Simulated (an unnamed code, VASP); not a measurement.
# AlAs: VASP beside the unnamed code, part 2 of 3

One calculation is typed for both programs; each brings its own data sets. How far apart do they land? The cell is taken from a series of runs on this material, whose earlier steps may have relaxed, scaled, displaced or heated it; both programs get it as it stands.

VASP 6.6.1 and the unnamed code.

So far: The starting structure; VASP: zone-centre phonons, PBEsol, pair 1.

## 3. The unnamed code: zone-centre phonons, PBEsol, pair 1

Level of this step: the unnamed code beside VASP: Kohn-Sham DFT, plane waves, PBEsol (unnamed code).

The unnamed code runs on its PAW soft_1 files.

The same cell, functional and mesh now go to the unnamed code, which takes its cutoff from its data sets.

input.yaml reads:

```yaml
crystal:
  lattice:
    - [4.0666827078, 0.0, 0.0]
    - [-2.0333413539, 3.5218505341, 0.0]
    - [0.0, 0.0, 24.7]
  atoms:
    - { symbol: Al, position: [0.3333333333, 0.6666666667, 0.4125471937] }
    - { symbol: As, position: [0.6666666667, 0.3333333333, 0.3971694055] }
  periodic: [true, true, false]
kpoints:
  mp_grid: { grid: [9, 9, 1] }
hamiltonian:
  xc: pbesol
  pseudopotentials: { kind: paw, paw: { folder: soft_1 }, xc_functional: pbe }
scf:
  occupations: { method: fixed }
output:
  eigenvalues: true
phonons:
  method: dfpt
```

Launch:

```console
$ dft run input.yaml --threads 4 --pin off --max-ram 16384MiB --backend cpu --events-out ev --progress --plain --runs-dir out
```

Numbers of over 12 decimals in the logs are rounded to 6 here.

What it wrote:

```text
Engine: dft, aarch64-unknown-linux-gnu
Pseudopotentials: kind: paw
Pseudopotential: Al, paw, valence charge 3, recommended cutoff 420 eV (normal), soft_1/Al.paw
Pseudopotential: As, paw, valence charge 15, recommended cutoff 420 eV (normal), soft_1/As.paw
Functional definition: PBEsol
  exchange = pbesol_x
  correlation = pbesol_c
Crystal: 2 atoms, lattice volume = 353.760 Å³
Basis set: ecut = 420 eV, 6887 PW (Γ), exchange–correlation on 60×60×360 points (8 copies of the dense FFT grid, shifted against one another)
Bands: 13, of which v1, the nominal top of the filled ones, is band 9 counted from 1 (8 counted from 0)
Symmetry: 6 space group operations
k-points: 25 of 81 (irreducible under 2 space group operations, time reversal used)
Non-local potential: Al, projectors of the file, l = 0: 2, l = 1: 2, l = 2: 1
Non-local potential: As, projectors of the file, l = 0: 2, l = 1: 2, l = 2: 3, l = 3: 1
PAW form: soft (Blöchl's): semilocal exchange-correlation on the pseudo side does not see the compensation charge
PAW frozen core: Al, regenerated for the run's functional, and the local potential with it (the file was generated under x = pbe(κ = 0.804, μ = 0.219515), c = pbe(β = 0.066725))
PAW frozen core: As, regenerated for the run's functional, and the local potential with it (the file was generated under x = pbe(κ = 0.804, μ = 0.219515), c = pbe(β = 0.066725))
PAW one-centre angular grid: Al, 110 points (default); XC on 64 Gauss nodes
PAW one-centre angular grid: As, 590 points (default); XC on 64 Gauss nodes
Initial density: superposition of atomic densities (neutral atoms: chi_scale 0, normalization atom)
Initial wavefunctions: pseudopotential atomic-orbital guess
Functional: x = pbesol(κ = 0.804, μ = 0.123457), c = pbesol(β = 0.046)
SCF iter   1: F=—  HF=-5337.796918 eV  |F-HF|=—  |Δ(HF+E_count)|=         —  Δρ=1.56e-2  dr2=1.71e0  ethr=3.10e-3  ⟨swp⟩=6.4  Hψ=1974  notcnv=0  defer=45
preconditioner: auto → none  [insulator: Δε(μ)=1.867 eV  Ē_g=9.329 eV  n_scr=12 (ndim 8)  ℏωp=5.6 eV  f_vac=0.774  ε∞_Penn≈1.4]
SCF iter   2: F=—  HF=-5337.419756 eV  |F-HF|=—  |Δ(HF+E_count)|=   3.77e-1  Δρ=7.18e-3  dr2=5.97e-1  ethr=3.10e-3  ⟨swp⟩=4.6  Hψ=895  notcnv=0  defer=46
SCF iter   3: F=—  HF=-5337.341604 eV  |F-HF|=—  |Δ(HF+E_count)|=   7.82e-2  Δρ=4.34e-3  dr2=2.51e-1  ethr=3.10e-3  ⟨swp⟩=3.6  Hψ=833  notcnv=0  defer=47
SCF iter   4: F=—  HF=-5337.297146 eV  |F-HF|=—  |Δ(HF+E_count)|=   4.45e-2  Δρ=2.13e-3  dr2=3.36e-2  ethr=1.40e-3  ⟨swp⟩=2.6  Hψ=535  notcnv=0  defer=46
SCF iter   5: F=—  HF=-5337.289270 eV  |F-HF|=—  |Δ(HF+E_count)|=   7.88e-3  Δρ=5.83e-4  dr2=2.12e-3  ethr=1.87e-4  ⟨swp⟩=2.8  Hψ=550  notcnv=0  defer=50
SCF iter   6: F=—  HF=-5337.288862 eV  |F-HF|=—  |Δ(HF+E_count)|=   4.08e-4  Δρ=1.03e-4  dr2=4.83e-5  ethr=1.18e-5  ⟨swp⟩=3.0  Hψ=512  notcnv=0  defer=50
SCF iter   7: F=—  HF=-5337.288856 eV  |F-HF|=—  |Δ(HF+E_count)|=   5.75e-6  Δρ=2.35e-5  dr2=3.12e-6  ethr=2.68e-7  ⟨swp⟩=2.9  Hψ=500  notcnv=0  defer=50
SCF iter   8: F=—  HF=-5337.288855 eV  |F-HF|=—  |Δ(HF+E_count)|=   1.25e-6  Δρ=2.89e-6  dr2=2.61e-8  ethr=1.73e-8  ⟨swp⟩=3.1  Hψ=529  notcnv=0  defer=50
SCF iter   9: F=—  HF=-5337.288858 eV  |F-HF|=—  |Δ(HF+E_count)|=   3.48e-6  Δρ=6.39e-7  dr2=1.77e-9  ethr=1.45e-10  ⟨swp⟩=3.6  Hψ=765  notcnv=0  defer=47
SCF iter  10: F=-5337.288858 eV  HF=-5337.288858 eV  |F-HF|=6.37e-12  |Δ(HF+E_count)|=   1.29e-9  Δρ=9.66e-8  dr2=5.27e-11  ethr=1.00e-12  ⟨swp⟩=17.7  Hψ=3632  notcnv=0
SCF 1 converged in 10 iterations: F = -5337.288858 eV  dr2 = 5.27e-11
  greatest PAW one-centre occupation: 0.999 electrons in one spin orbital (limit 2), on the As atom at site 1 (counted from 0), in its partial waves of l = 2
DFPT response loops at Γ: preconditioner auto → none (the input reference at scf.mixing.eps_inf says where Resta's filter doesn't serve); β = 0.50; Broyden in place of MSR1
SCF converged after 10 iterations
Free energy (F): -5337.288858 eV
Harris-Foulkes:  -5337.288858 eV  (|F-HF|=6.37e-12)
Internal energy: -5337.288858 eV  (E = F + TS)
E sigma→0 (E₀):  -5337.288858 eV
Fermi energy:    -5.263991 eV
--- Per-component energies (eV) ---
  E_band       = -471.542654
  E_kinetic    = 118.313846
  E_local      = -13716.486844  (includes V_loc(G=0)·N_el)
  E_nonlocal   = -381.698746
  E_hartree    = 6862.964580
  E_xc         = -105.576077
  E_vxc        = -100.658619  (∫ρ·V_xc dr)
  E_paw        = -2427.983982  (= ΣΔE_a)
  E_vpaw       = -116.941721  (= ΣTr[D̂ρ^β])
  E_aug_tail   = -0.000009  (compensation charges beyond the density's cutoff)
  E_ewald      = 4312.192805
  E_core_change = 0.985569  (= ΣΔE_core)
  E_smearing   = -0.000000  (= −TS)
  E_closure    = -0.000000  (closes the sum)
  Σ components = -5337.288858   (vs F -5337.288858, Δ=0.00e0)
--- Band table (eV; the first three rows and the last of 25) ---
  k-point 0: bands = [... 5 lower, -16.1858, -7.2651, -5.9403, -5.9403, -3.6992, -1.3768, -0.6524, -0.6524]
  k-point 1: bands = [... 5 lower, -16.0893, -7.2738, -6.7340, -6.1078, -2.9768, -1.2630 (-1.2631°), -0.7261, -0.2268]
  k-point 2: bands = [... 5 lower, -15.8191, -8.3867, -6.7039, -6.4659, -2.6036, -1.4149 (-1.4149°), -0.0662, 0.2524]
  k-point 24: bands = [... 5 lower, -15.2634, -9.7895, -7.7499, -5.9067, -2.4087, -0.6095, -0.3117, 0.6922]
  ° read free of the cell's end (the report's vacuum.weakly_bound_levels)
--- Phonons (Γ-DFPT): 4 representative perturbations + reference, on 25 of 81 k-points (Σ response iterations 14) ---
  k mesh reduced under 2 symmetry operations, with k and −k counted as one. Each operation leaves every solved perturbation unchanged. A smaller set is not used because it would not reduce the number of displacements times k-points to solve
  ASR residual: 3.922e-5 → 0.000e0 eV/Å²; symmetrization residual: 1.435e-5 eV/Å²
  ASR residual per site (eV/Å²): 3.48e-5 3.92e-5
  Γ frequencies (cm⁻¹): 0.00 0.00 0.00 114.34 402.72 402.72
  non-analytic LO–TO correction: not included (Born effective charges unavailable; polar crystals: no LO–TO splitting at Γ)
```

It took 18 s on 4 threads of Arm Neoverse V1, shared host; peak memory 0.95 GiB.

In the SCF lines HF is the Harris–Foulkes energy and dr2 the Hartree energy of the density residual, in eV; the loop may stop once dr2 is under the threshold and the program's other checks hold. Hψ counts applications of the Hamiltonian.

## 4. Comparison

Known differences besides the potentials themselves: fixed occupations in the unnamed code, narrow Gaussian smearing in VASP; the unnamed code cuts the interaction across the vacuum, VASP repeats the sheet with a dipole correction (LDIPOL); the data sets hold 18 valence electrons in the unnamed code (on its PAW soft_1 files) and 8 in VASP; the cutoff is 420 eV in the unnamed code and 500 eV in VASP; the unnamed code makes its cores anew for this functional, VASP keeps those of its PBE data sets. Total energies have different zeros and are not compared.

Both answers:

| quantity | unnamed code | VASP | difference |
| --- | --- | --- | --- |
| frequency 1 of the sorted lists (cm⁻¹) | 0.0 | -126.2 | +126.2 |

That frequency is where the two lists differ most. Here are all the zone-centre modes by rising frequency (cm⁻¹; imaginary ones negative). Three are rigid translations and should lie at zero:

| program | modes |
| --- | --- |
| unnamed code | 0.0, 0.0, 0.0, 114.3, 402.7, 402.7 |
| VASP | -126.2, -0.1, -0.1, 140.6, 405.5, 405.5 |

Not compared: the zone-centre modes one by one (VASP has an acoustic mode far from zero). Where the cell holds vacuum, a pressure given here is an average over it and none of the material.

## 5. The unnamed code: zone-centre phonons, PBEsol, pair 2

Second derivatives magnify differences that forces hide, and they need a tight electronic threshold.

The cell is taken from a series of runs on this material, whose earlier steps may have relaxed, scaled, displaced or heated it; both programs get it as it stands.

input.yaml, the sections that differ from step 3:

```yaml
crystal:
  lattice:
    - [4.106946893, 0.0, 0.0]
    - [-2.0534734465, 3.4869807268, 0.0]
    - [0.0, 0.0, 24.7]
  atoms:
    - { symbol: Al, position: [0.3321970202, 0.6643940404, 0.4125605336] }
    - { symbol: As, position: [0.6678029798, 0.3356059596, 0.3971560656] }
  periodic: [true, true, false]
# kpoints, hamiltonian, scf, output, phonons: as in step 3
```

What it wrote:

```text
zone centre: on kpoints.mp_grid the ground state, and the responses unless they are solved on pairs of k-points, stand on 25 of the mesh's 81 k-points, reduced under 2 symmetry operations, with k and −k counted as one. Each operation leaves every solved displacement unchanged or reverses it
[...]
Crystal: 2 atoms, lattice volume = 353.725 Å³
[...]
k-point 2: bands = [... 5 lower, -15.8093, -8.3248, -6.6934, -6.5616, -2.7071, -1.4079 (-1.4079°), -0.0225, 0.2910]
  k-point 24: bands = [... 5 lower, -15.2787, -9.7922, -7.7279, -5.9259, -2.4120, -0.4946 (-0.4946°), -0.1968, 0.7206]
  ° read free of the cell's end (the report's vacuum.weakly_bound_levels)
[...]
ASR residual: 5.495e-5 → 0.000e0 eV/Å²; symmetrization residual: 1.076e-6 eV/Å²
  ASR residual per site (eV/Å²): 1.77e-5 5.49e-5
  Γ frequencies (cm⁻¹): 0.00 0.00 0.00 114.58 401.26 403.66
[...]
[key lines of the parts left out:]
SCF converged after 11 iterations
Free energy (F): -5337.286002 eV
Fermi energy:    -5.263545 eV
```

It took 24 s on 4 threads of Arm Neoverse V1, shared host; peak memory 0.96 GiB.

## 6. VASP: zone-centre phonons, PBEsol, pair 2

The same cell, functional and mesh now go to VASP, with its own data sets.

INCAR reads:

```
SYSTEM = AlAs
PREC = Accurate
ENCUT = 500
EDIFF = 1E-08
NELM = 120
ISMEAR = 0
SIGMA = 0.01
LREAL = .FALSE.
ALGO = Normal
GGA = PS
NBANDS = 10
LORBIT = 11
LWAVE = .FALSE.
LCHARG = .FALSE.
ISIF = 2
LDIPOL = .TRUE.
IDIPOL = 3
DIPOL = 0.5 0.5 0.405
LVHAR = .TRUE.
IBRION = 8
LASPH = .TRUE.
GGA_COMPAT = .FALSE.
EFERMI = MIDGAP
NELMDL = -8
KPAR = 2
```

POSCAR reads:

```
AlAs
1.0
    4.1069468930      0.0000000000      0.0000000000
   -2.0534734465      3.4869807268      0.0000000000
    0.0000000000      0.0000000000     24.7000000000
Al As
1 1
Direct
    0.3321970202      0.6643940404      0.4125605336
    0.6678029798      0.3356059596      0.3971560656
```

KPOINTS reads:

```
Automatic mesh
0
Gamma
9 9 1
0 0 0
```

Potentials, in the order of the species: Al and As (PBE family, release 64).

Launch:

```console
$ mpirun -np 2 vasp_std
```

What it wrote:

```text
[banner, memory and clock lines left out]
running    2 mpi-ranks, on    1 nodes
[...]
[... a notice as in an earlier step ...]

 LDA part: xc-table for (Slater+PW92), standard interpolation
 POSCAR, INCAR and KPOINTS ok, starting setup
[...]
entering main loop
       N       E                     dE             d eps       ncg     rms          rms(c)
DAV:   1     0.426725255177E+02    0.42673E+02   -0.20372E+03   500   0.467E+02
DAV:   2    -0.404412685381E+01   -0.46717E+02   -0.42115E+02   730   0.748E+01
DAV:   3    -0.925331130417E+01   -0.52092E+01   -0.52006E+01   636   0.324E+01
DAV:   4    -0.941373013776E+01   -0.16042E+00   -0.16035E+00   800   0.705E+00
[...]
DAV:  26    -0.890070858348E+01   -0.56988E-07   -0.35978E-10   654   0.764E-05    0.444E-05
DAV:  27    -0.890070860043E+01   -0.16945E-07   -0.14851E-12   678   0.453E-05    0.978E-06
DAV:  28    -0.890070860558E+01   -0.51562E-08    0.22602E-10   720   0.264E-05
   1 F= -.89007086E+01 E0= -.89007086E+01  d E =0.000000E+00
[...]
RMM:   9    -0.459296332645E-01   -0.31859E-07   -0.17776E-09   951   0.217E-04    0.400E-05
RMM:  10    -0.459298346967E-01   -0.20143E-06   -0.16592E-10   986   0.689E-05    0.125E-05
RMM:  11    -0.459298309663E-01    0.37304E-08   -0.16904E-10   991   0.380E-05    0.637E-06
 first order change of Fermi-energy  -0.20182E-02
 force on displaced ion       2 direction 2 :   0.000 -12.048   0.058
 Linear response progress:
  Degree of freedom:   6/  6
       N       E                     dE             d eps       ncg     rms          rms(c)
RMM:   1    -0.582552149445E-01   -0.58255E-01    0.34650E-02  1191   0.900E-01
RMM:   2    -0.581900293349E-01    0.65186E-04   -0.57646E-04   948   0.147E-01    0.566E-02
RMM:   3    -0.578841772119E-01    0.30585E-03   -0.45287E-04   919   0.732E-02    0.266E-02
RMM:   4    -0.579375659552E-01   -0.53389E-04   -0.63145E-05   939   0.278E-02    0.156E-02
[...]
RMM:  20    -0.582731770454E-01   -0.39806E-07   -0.30312E-09   979   0.263E-05    0.394E-07
RMM:  21    -0.582731906743E-01   -0.13629E-07    0.22006E-09   926   0.258E-05    0.363E-07
RMM:  22    -0.582731898862E-01    0.78808E-09   -0.91531E-11   938   0.255E-05    0.315E-07
 first order change of Fermi-energy  -0.30207E+00
 force on displaced ion       2 direction 3 :   0.000   0.058  -4.597
 Linear response finished
```

From OUTCAR (step 6):

```text
  Total       -0.8188857     -0.2307716      0.0015622      0.0000000     -0.0007076      0.0000000
  in kB       -3.7090976     -1.0452673      0.0070761      0.0000000     -0.0032051      0.0000000
  external PRESSURE =      -1.5824296 kB  Pullay stress =       0.0000000 kB

 POSITION                                       TOTAL-FORCE (eV/Angst)
 -----------------------------------------------------------------------------------
      0.00000      2.31673     10.19025         0.000000     -0.001837      0.007216
      2.05347      1.17025      9.80975        -0.000000      0.001837     -0.007216
 -----------------------------------------------------------------------------------
    total drift:                               -0.000000     -0.000005      0.000002

[... 2 further parts left out ...]
```

## 7. Comparison

What differs besides the data sets and the points named for the pairs above, as far as they apply: the data sets hold 18 valence electrons in the unnamed code (on its PAW soft_1 files) and 8 in VASP. Total energies have different zeros and are not compared.

Compared:

| quantity | unnamed code | VASP | difference |
| --- | --- | --- | --- |
| frequency 1 of the sorted lists (cm⁻¹) | 0.0 | -126.1 | +126.1 |

That frequency is where the two lists differ most. Here are all the zone-centre modes by rising frequency (cm⁻¹; imaginary ones negative). Three are rigid translations and should lie at zero:

| program | modes |
| --- | --- |
| unnamed code | 0.0, 0.0, 0.0, 114.6, 401.3, 403.7 |
| VASP | -126.1, 0.0, 0.0, 140.7, 404.1, 406.4 |

Not compared: the zone-centre modes one by one (VASP has an acoustic mode far from zero). Where the cell holds vacuum, a pressure given here is an average over it and none of the material.

## Correction: the dipole correction in a response run

The input of VASP's phonon run in step 6 combines linear response (IBRION = 8) with the dipole correction (LDIPOL). VASP doesn't warn of that, but in this version the combination can spoil the modes that move atoms along the normal. The modes show it: a free slab can be moved in any direction at no cost, so three of them must be zero, yet only two lie within 10 cm⁻¹ of zero.

The rerun leaves the dipole correction out. Changes to INCAR:

```diff
-LDIPOL = .TRUE.
-IDIPOL = 3
-DIPOL = 0.5 0.5 0.405
-LVHAR = .TRUE.
-KPAR = 2
+KPAR = 4
```

KPAR shares the k points among the ranks. The runs side by side:

| run | LDIPOL |
| --- | --- |
| first run | on |
| rerun | off |
| finite displacements | on |

The modes in cm⁻¹, with imaginary ones negative and each column sorted, so that a row need not be the same vibration throughout:

| no. | first run | rerun | finite displacements | unnamed code, unchanged |
| --- | --- | --- | --- | --- |
| 1 | -126.1 | -0.1 | 0.0 | 0.0 |
| 2 | 0.0 | 0.0 | 0.0 | 0.0 |
| 3 | 0.0 | 0.0 | 0.0 | 0.0 |
| 4 | 140.7 | 112.4 | 112.9 | 114.6 |
| 5 | 404.1 | 404.0 | 404.1 | 401.3 |
| 6 | 406.4 | 406.4 | 406.4 | 403.7 |

Finite displacements (IBRION = 6) are an independent check, and do work with the dipole correction. Row by row, the rerun and that check differ by at most 0.5 cm⁻¹. The first run was on 2 MPI ranks of Intel Xeon Platinum 8375C at 2.90GHz (Ice Lake), shared host. The new runs used another build of VASP 6.6.1, on 4 MPI ranks of AMD EPYC (Zen 3) in a virtual machine, shared host.

Other runs of this study shared this setting, and were rerun too (modes are numbered from the lowest):

| run | quantity | first | rerun |
| --- | --- | --- | --- |
| PBEsol phonon run, first cell vector 4.067 Å | mode 1 (cm⁻¹) | -126.2 | -0.1 |
|  | mode 4 (cm⁻¹) | 140.6 | 112.2 |

Row by row, the first run and the rerun differ most at no. 1 (-126.1 against -0.1 cm⁻¹) and no. 4 (140.7 against 112.4 cm⁻¹). Row by row, the rerun and the unnamed code differ by at most 2.8 cm⁻¹. These values supersede the first ones. Other numbers and conclusions above still rest on the first settings, and may be off too.

[end of part 2 of 3]

[Lines on the potential files, build, host, timing and source positions are cut from VASP's logs without a mark.]

[Logs are printed without paths, hosts, clocks, repeated set-up lines and the standing remarks that a program may print on its own settings, such as how far it seeks lower states.]

[Hosts, paths, dates, database ids (printed as entryN), source tags and the programs' standing remarks are cut or masked in the printed files.]

[VASP runs that did not converge can be left out without a line of their own.]
